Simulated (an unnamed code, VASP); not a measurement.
# Ru (Ru(0001) film of 4 layers): VASP beside the unnamed code, part 3 of 3

Aim: how closely do two programs agree when they are given the same cell, functional and k mesh? The cell is taken from a series of runs on this material, whose earlier steps may have relaxed, scaled, displaced or heated it; both programs get it as it stands.

VASP 6.6.1 and the unnamed code.

So far: Starting point; the unnamed code: zone-centre phonons, PBEsol; VASP: zone-centre phonons, PBEsol.

### 3. VASP: zone-centre phonons, PBEsol (continued)

Level of this step: PBEsol; plane waves and PAW (Ru_pv) (VASP).

Numbers of over 12 decimals in the logs are rounded to 6 here.

Parts of OUTCAR (step 3):

```text
ion  position               nearest neighbor table
   1  0.333  0.667  0.152-   2 2.58   2 2.58   2 2.58
   2  0.667  0.333  0.209-   1 2.58   1 2.58   1 2.58   3 2.63   3 2.63   3 2.63
   3  0.333  0.667  0.267-   4 2.58   4 2.58   4 2.58   2 2.63   2 2.63   2 2.63
   4  0.667  0.333  0.323-   3 2.58   3 2.58   3 2.58

  LATTYP: Found a hexagonal cell.
 ALAT       =     2.6543364707
 C/A-ratio  =    13.8993751670

 Subroutine GETGRP returns: Found 12 space group operations
 (whereof  6 operations were pure point group operations)

The static configuration has the point symmetry C_3v.
 The point group associated with its full space group is D_3d.

 Found     10 irreducible k-points:

   k-points           NKPTS =     10   k-points in BZ     NKDIM =     10   number of bands    NBANDS=     34

   dimension x,y,z NGX =    20 NGY =   20 NGZ =  270
   dimension x,y,z NGXF=    40 NGYF=   40 NGZF=  540

   ENCUT  =  500.0 eV  36.75 Ry    6.06 a.u.   4.84  4.84 67.27*2*pi/ulx,y,z

   NELECT =      56.0000    total number of electrons

 k-points in reciprocal lattice and weights: Automatic mesh
   0.00000000  0.00000000  0.00000000       0.016
   0.12500000  0.00000000  0.00000000       0.094
   0.25000000  0.00000000  0.00000000       0.094
   0.37500000  0.00000000  0.00000000       0.094
   0.50000000  0.00000000  0.00000000       0.047
   0.12500000  0.12500000  0.00000000       0.094
   0.25000000  0.12500000  0.00000000       0.188
   0.37500000  0.12500000  0.00000000       0.188
   0.25000000  0.25000000  0.00000000       0.094
   0.37500000  0.25000000  0.00000000       0.094

 dipolmoment           0.000000      0.000000      0.000000 electrons x Angstroem

 average (electrostatic) potential at core
       1 -80.4038       2 -80.8500       3 -80.8500       4 -80.4038

  Total       -0.1186254     -0.1186254      0.1288156     -0.0000000      0.0000000      0.0000000
  in kB       -0.8442955     -0.8442955      0.9168227     -0.0000000      0.0000000      0.0000000
  external PRESSURE =      -0.2572561 kB  Pullay stress =       0.0000000 kB

  energy-cutoff  :      500.00
  volume of cell :      225.11
      direct lattice vectors                 reciprocal lattice vectors
     2.654336471  0.000000000  0.000000000     0.376741988  0.217512088  0.000000000
    -1.327168235  2.298722814  0.000000000     0.000000000  0.435024177  0.000000000
     0.000000000  0.000000000 36.893618426     0.000000000  0.000000000  0.027104959

 POSITION                                       TOTAL-FORCE (eV/Angst)
 -----------------------------------------------------------------------------------
     -0.00000      1.53248      5.62468         0.000000      0.000000      0.058947
      1.32717      0.76624      7.70282        -0.000000      0.000000     -0.254077
     -0.00000      1.53248      9.84399        -0.000000      0.000000      0.254077
      1.32717      0.76624     11.92213        -0.000000     -0.000000     -0.058947
 -----------------------------------------------------------------------------------
    total drift:                                0.000000     -0.000000      0.000025

 Eigenvectors and eigenvalues of the dynamical matrix
 ----------------------------------------------------

   1 f  =    8.085006 THz    50.799589 2PiTHz  269.686763 cm-1    33.436882 meV
             X         Y         Z           dx          dy          dz
     -0.000000  1.532482  5.624684    -0.000000   -0.000000   -0.313621
      1.327168  0.766241  7.702816    -0.000000    0.000000    0.633752
     -0.000000  1.532482  9.843994     0.000000   -0.000000   -0.633752
      1.327168  0.766241 11.922126    -0.000000   -0.000000    0.313621

   2 f  =    7.389836 THz    46.431710 2PiTHz  246.498401 cm-1    30.561893 meV
             X         Y         Z           dx          dy          dz
     -0.000000  1.532482  5.624684    -0.000000   -0.000000   -0.602710
      1.327168  0.766241  7.702816    -0.000000    0.000000    0.369785
     -0.000000  1.532482  9.843994     0.000000   -0.000000    0.369785
      1.327168  0.766241 11.922126    -0.000000    0.000000   -0.602710

   3 f  =    5.740491 THz    36.068567 2PiTHz  191.482160 cm-1    23.740751 meV
             X         Y         Z           dx          dy          dz
     -0.000000  1.532482  5.624684     0.225019    0.158957    0.000000
      1.327168  0.766241  7.702816    -0.531900   -0.375741    0.000000
     -0.000000  1.532482  9.843994     0.531900    0.375741   -0.000000
      1.327168  0.766241 11.922126    -0.225019   -0.158957   -0.000000

   4 f  =    5.740491 THz    36.068567 2PiTHz  191.482160 cm-1    23.740751 meV
             X         Y         Z           dx          dy          dz
     -0.000000  1.532482  5.624684     0.158957   -0.225019    0.000000
      1.327168  0.766241  7.702816    -0.375741    0.531900   -0.000000
     -0.000000  1.532482  9.843994     0.375741   -0.531900    0.000000
      1.327168  0.766241 11.922126    -0.158957    0.225019    0.000000

   5 f  =    4.570312 THz    28.716116 2PiTHz  152.449192 cm-1    18.901282 meV
             X         Y         Z           dx          dy          dz
     -0.000000  1.532482  5.624684     0.408597    0.288642   -0.000000
      1.327168  0.766241  7.702816    -0.408163   -0.288336   -0.000000
     -0.000000  1.532482  9.843994    -0.408163   -0.288336    0.000000
      1.327168  0.766241 11.922126     0.408597    0.288642    0.000000

   6 f  =    4.570312 THz    28.716116 2PiTHz  152.449192 cm-1    18.901282 meV
             X         Y         Z           dx          dy          dz
     -0.000000  1.532482  5.624684    -0.288642    0.408597   -0.000000
      1.327168  0.766241  7.702816     0.288336   -0.408163   -0.000000
     -0.000000  1.532482  9.843994     0.288336   -0.408163    0.000000
      1.327168  0.766241 11.922126    -0.288642    0.408597    0.000000

   7 f  =    4.121676 THz    25.897253 2PiTHz  137.484306 cm-1    17.045874 meV
             X         Y         Z           dx          dy          dz
     -0.000000  1.532482  5.624684     0.000000   -0.000000   -0.633752
      1.327168  0.766241  7.702816    -0.000000    0.000000   -0.313621
     -0.000000  1.532482  9.843994    -0.000000    0.000000    0.313621
      1.327168  0.766241 11.922126     0.000000   -0.000000    0.633752

   8 f  =    2.242523 THz    14.090188 2PiTHz   74.802520 cm-1     9.274326 meV
             X         Y         Z           dx          dy          dz
     -0.000000  1.532482  5.624684    -0.531907   -0.375731    0.000000
      1.327168  0.766241  7.702816    -0.225022   -0.158952   -0.000000
     -0.000000  1.532482  9.843994     0.225022    0.158952    0.000000
      1.327168  0.766241 11.922126     0.531907    0.375731   -0.000000

   9 f  =    2.242523 THz    14.090188 2PiTHz   74.802520 cm-1     9.274326 meV
             X         Y         Z           dx          dy          dz
     -0.000000  1.532482  5.624684    -0.375731    0.531907   -0.000000
      1.327168  0.766241  7.702816    -0.158952    0.225022   -0.000000
     -0.000000  1.532482  9.843994     0.158952   -0.225022   -0.000000
      1.327168  0.766241 11.922126     0.375731   -0.531907    0.000000

  10 f/i=    0.002429 THz     0.015260 2PiTHz    0.081011 cm-1     0.010044 meV
             X         Y         Z           dx          dy          dz
     -0.000000  1.532482  5.624684     0.177508   -0.467146   -0.000000
      1.327168  0.766241  7.702816     0.177697   -0.467643   -0.000000
     -0.000000  1.532482  9.843994     0.177697   -0.467643   -0.000000
      1.327168  0.766241 11.922126     0.177508   -0.467146   -0.000000

  11 f/i=    0.002429 THz     0.015260 2PiTHz    0.081011 cm-1     0.010044 meV
             X         Y         Z           dx          dy          dz
     -0.000000  1.532482  5.624684     0.467146    0.177508   -0.000000
      1.327168  0.766241  7.702816     0.467643    0.177697   -0.000000
     -0.000000  1.532482  9.843994     0.467643    0.177697    0.000000
      1.327168  0.766241 11.922126     0.467146    0.177508   -0.000000

  12 f/i=    1.769963 THz    11.121004 2PiTHz   59.039604 cm-1     7.319975 meV
             X         Y         Z           dx          dy          dz
     -0.000000  1.532482  5.624684     0.000000   -0.000000    0.369785
      1.327168  0.766241  7.702816     0.000000   -0.000000    0.602710
     -0.000000  1.532482  9.843994     0.000000   -0.000000    0.602710
      1.327168  0.766241 11.922126     0.000000   -0.000000    0.369785

 ELASTIC MODULI CONTR FROM IONIC RELAXATION (kBar)
 Direction    XX          YY          ZZ          XY          YZ          ZX
 --------------------------------------------------------------------------------
 XX        -203.3575   -133.6361     12.0823     -0.0000     36.2820      0.0000
 YY        -133.6361   -203.3575     12.0823     -0.0000    -36.2820     -0.0000
 ZZ          12.0823     12.0823   -291.1218      0.0000      0.0000     -0.0000
 XY          -0.0000     -0.0000      0.0000    -34.8607     -0.0000     39.4523
 YZ          36.2820    -36.2820      0.0000     -0.0000   -267.8534     -0.0000
 ZX           0.0000     -0.0000     -0.0000     39.4523     -0.0000   -278.7774
 --------------------------------------------------------------------------------

 vacuum level on the upper side and lower side of the slab         4.363         4.363
```

Energies printed during the response cycles are not total energies of the cell. The PAW data sets were made with PBE, which is usual practice but a small mismatch for other functionals.

### 4. Side by side

Known differences besides the potentials themselves: the unnamed code cuts the interaction across the vacuum, VASP repeats the sheet with a dipole correction (LDIPOL); VASP's run holds the zone centre alone; the data sets hold 64 valence electrons in the unnamed code (on its PAW soft_1 files) and 56 in VASP; the cutoff is 420 eV in the unnamed code and 500 eV in VASP; the unnamed code makes its cores anew for this functional, VASP keeps those of its PBE data sets. Total energies have different zeros and are not compared.

Both answers:

```csv
quantity,unnamed code,VASP,difference
frequency 1 of the sorted lists (cm⁻¹),0.0,-59.0,+59.0
```

That frequency is where the two lists differ most. Here are all the zone-centre modes by rising frequency (cm⁻¹; imaginary ones negative). Three are rigid translations and should lie at zero:

```csv
program,modes
unnamed code,"0.0, 0.0, 0.0, 74.9, 74.9, 138.5, 152.1, 152.1, 191.5, 191.5, 238.0, 268.0"
VASP,"-59.0, -0.1, -0.1, 74.8, 74.8, 137.5, 152.4, 152.4, 191.5, 191.5, 246.5, 269.7"
```

Not compared: the zone-centre modes one by one (VASP has an acoustic mode far from zero). Where the cell holds vacuum, a pressure given here is an average over it and none of the material.

### 5. Other set-ups

Further runs change the set-up of one program: the unnamed code's method, potentials or start, or VASP's data sets, cutoff or form of LDA. The table gives that difference for each run.

```csv
run,frequency 1 of the sorted lists (cm⁻¹)
as above,59
VASP with the data sets Ru_sv and a cutoff of 600 eV,46
```

### 6. Results

| Quantity | Value |
| --- | --- |
| difference in frequency 1 of the sorted lists (zone-centre phonons, PBEsol) | 59 cm⁻¹ |

In words: The difference in frequency 1 of the sorted lists is 59 cm⁻¹ (zone-centre phonons, PBEsol). The data sets hold unlike numbers of valence electrons (64 in the unnamed code and 56 in VASP), so part of the differences may come from the potentials. For zone-centre phonons, PBEsol, no further run moves any of the tabulated differences by more than a quarter of its size. How closely two codes agree says nothing of how well the functional describes the real material.

### A fault in the set-up: the dipole correction in a response run

The input of VASP's phonon run of Ru at PBEsol with ENCUT = 500 combines linear response (IBRION = 8) with the dipole correction (LDIPOL). VASP doesn't warn of that, but in this version the combination can spoil the modes that move atoms along the normal. The modes show it: a free slab can be moved in any direction at no cost, so three of them must be zero, yet only two lie within 10 cm⁻¹ of zero.

The rerun leaves the dipole correction out. Changes to INCAR:

```diff
-LDIPOL = .TRUE.
-IDIPOL = 3
-DIPOL = 0.5 0.5 0.238
-LVHAR = .TRUE.
-KPAR = 2
+KPAR = 4
```

KPAR shares the k points among the ranks. The runs side by side:

| run | LDIPOL |
| --- | --- |
| first run | on |
| rerun | off |
| finite displacements | on |

The modes in cm⁻¹, with imaginary ones negative and each column sorted, so that a row need not be the same vibration throughout:

| no. | first run | rerun | finite displacements | unnamed code, unchanged |
| --- | --- | --- | --- | --- |
| 1 | -59.0 | -0.1 | 0.0 | 0.0 |
| 2 | -0.1 | -0.1 | 0.0 | 0.0 |
| 3 | -0.1 | 0.0 | 0.0 | 0.0 |
| 4 | 74.8 | 74.8 | 74.6 | 74.9 |
| 5 | 74.8 | 74.8 | 74.6 | 74.9 |
| 6 | 137.5 | 138.6 | 138.7 | 138.5 |
| 7 | 152.4 | 152.4 | 152.2 | 152.1 |
| 8 | 152.4 | 152.4 | 152.2 | 152.1 |
| 9 | 191.5 | 191.5 | 191.5 | 191.5 |
| 10 | 191.5 | 191.5 | 191.5 | 191.5 |
| 11 | 246.5 | 239.3 | 239.4 | 238.0 |
| 12 | 269.7 | 269.6 | 269.8 | 268.0 |

Finite displacements (IBRION = 6) are an independent check, and do work with the dipole correction. Row by row, the rerun and that check differ by at most 0.3 cm⁻¹. The first run was on 2 MPI ranks of Intel Xeon Platinum 8488C (Sapphire Rapids), shared host. The new runs used another build of VASP 6.6.1, on 4 MPI ranks of AMD EPYC (Zen 3) in a virtual machine, shared host.

The same test was made on these other runs of the study (modes are numbered from the lowest):

| run | quantity | first | rerun |
| --- | --- | --- | --- |
| PBEsol phonon run, Ru_sv | mode 1 (cm⁻¹) | -45.6 | -0.4 |
|  | mode 11 (cm⁻¹) | 242.1 | 237.7 |

The run with the data sets Ru_sv had the dipole correction on too, so the difference in frequency given for it above doesn't measure what the data sets change. Row by row, its rerun and the unnamed code differ by at most 1.3 cm⁻¹.

Row by row, the first run and the rerun differ most at no. 1 (-59.0 against -0.1 cm⁻¹) and no. 11 (246.5 against 239.3 cm⁻¹). Row by row, the rerun and the unnamed code differ by at most 1.7 cm⁻¹. These values supersede the first ones. Other numbers and conclusions that rest on the first run may be off too.

[Lines on the potential files, build, host, timing and source positions are cut from VASP's logs without a mark.]

[Logs are printed without paths, hosts, clocks, repeated set-up lines and the standing remarks that a program may print on its own settings, such as how far it seeks lower states.]

[Hosts, paths, dates, database ids (printed as entryN), source tags and the programs' standing remarks are cut or masked in the printed files.]

[VASP runs that did not converge can be left out without a line of their own.]
